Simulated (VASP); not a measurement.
Write the native input for VASP 6.6.1 that does the following.

```yaml
Task: G0W0 quasiparticle levels
Functional: PBE
Potentials_or_basis: VASP PAW PBE potentials, release 64 (C_GW, Si_GW)
Cutoff: 500 eV
k_mesh: 4 × 4 × 4
Occupations: gaussian, width 0.01 eV
Spin: no spin polarisation
Dipole_correction: no
GW_scheme: G0W0
GW_iterations: 1
Cutoff_of_the_response_function: 60
Frequency_points: 48
Empty_bands: 30
Further_INCAR_settings: ALGO = EVGW0; EDIFF = 1e-08; NBANDS = 38
```

The system is SiC.

```
CELL_PARAMETERS angstrom
1.54159 0.89004 5.32123
-1.54159 0.89004 5.32123
0.00000 -1.78007 5.32123
ATOMIC_POSITIONS crystal
C 0.44919 0.44919 0.44919
C 0.55081 0.55081 0.55081
Si 0.92547 0.92547 0.92547
Si 0.07453 0.07453 0.07453
```

The input as run:

POSCAR

```
SiC
1.0
    1.5415877827      0.8900361213      5.3212273245
   -1.5415877827      0.8900361213      5.3212273245
    0.0000000000     -1.7800722426      5.3212273245
C Si
2 2
Direct
    0.4491910690      0.4491910690      0.4491910690
    0.5508089310      0.5508089310      0.5508089310
    0.9254740595      0.9254740595      0.9254740595
    0.0745259405      0.0745259405      0.0745259405
```

INCAR.step1

```
PREC = Accurate
ENCUT = 500
EDIFF = 1E-8
ISMEAR = 0
SIGMA = 0.01
LREAL = False
LASPH = True
NELM = 60
ALGO = Normal
LWAVE = True
LCHARG = False
GGA = PE
```

INCAR.step2

```
PREC = Accurate
ENCUT = 500
EDIFF = 1E-8
ISMEAR = 0
SIGMA = 0.01
LREAL = False
LASPH = True
NELM = 1
ALGO = Exact
LWAVE = True
LCHARG = False
GGA = PE
NBANDS = 38
LOPTICS = True
ISTART = 1
```

INCAR.step3

```
PREC = Accurate
ENCUT = 500
EDIFF = 1E-8
ISMEAR = 0
SIGMA = 0.01
LREAL = False
LASPH = True
ALGO = EVGW0
LWAVE = False
LCHARG = False
GGA = PE
NELMGW = 1
NBANDS = 38
ENCUTGW = 60
NOMEGA = 48
PRECFOCK = Fast
ISTART = 1
NBANDSGW = 16
```

KPOINTS

```
regular mesh
0
Gamma
  4 4 4
```

Potentials or basis: VASP PAW PBE potentials, release 64 (C_GW, Si_GW).

Launch:

```sh
$ cat potpaw_PBE.64/C_GW/POTCAR potpaw_PBE.64/Si_GW/POTCAR > POTCAR
$ cp INCAR.step1 INCAR
$ mpirun -np 1 vasp_std > vasp.out
$ cp INCAR.step2 INCAR
$ mpirun -np 1 vasp_std > vasp.out
$ cp INCAR.step3 INCAR
$ mpirun -np 1 vasp_std > vasp.out
```

It gave:

```json
{
  "Band gap on the k mesh, mean-field level": "0.46 eV, indirect (least direct gap 1.80 eV)",
  "Quasiparticle gap": "0.76 eV",
  "Least direct quasiparticle gap": "2.42 eV"
}
```

Caveat: the k points lie up to 0.60 Å⁻¹ apart; screening cutoff and mesh are small and nothing is extrapolated, so the quasiparticle values aren't converged.

Run time: 5.3 min on 1 thread of Intel(R) Xeon(R) 6975P-C (Granite Rapids), on a shared host, peak memory 0.51 GiB.

Follow-up:

There is a warning in the output of the VASP run above:

```
Automatic setting of frequency mesh for GW failed. Frequency mesh
properly not suitable for determining QP energies. Consider
increasing number of kpoints.
```

The frequency grid, with NOMEGA = 48 and OMEGAMAX left to VASP, is too coarse for a Kohn–Sham gap of 0.46 eV. The warning speaks of k-points, but it appears when OMEGAMAX/NOMEGA is more than about half the Kohn–Sham gap, and a denser frequency grid ends it on the same k mesh.

So the calculation was run again with these lines in the INCAR, all else as before:

```
NOMEGA = 144
OMEGAMAX = 30
```

The warning no longer appears. A third run, with NOMEGA = 240, tests whether that is enough.

|  | first run | second run | third run |
| --- | --- | --- | --- |
| quasiparticle gap (eV) | 0.76 | 0.73 | 0.72 |
| least direct quasiparticle gap (eV) | 2.42 | 2.39 | 2.38 |

Here the coarse grid did little harm: the three values of the gap lie within 0.04 eV, and those of the direct gap within 0.04 eV. That could only be known by checking. The k mesh, the bands and the response cutoff are unchanged, so this says nothing about their convergence.

All runs used VASP 6.6.1, the later ones in a build with local bug fixes that don't change this comparison. The second took 202 s on one core of an Intel Xeon 6975P-C, on a shared host.
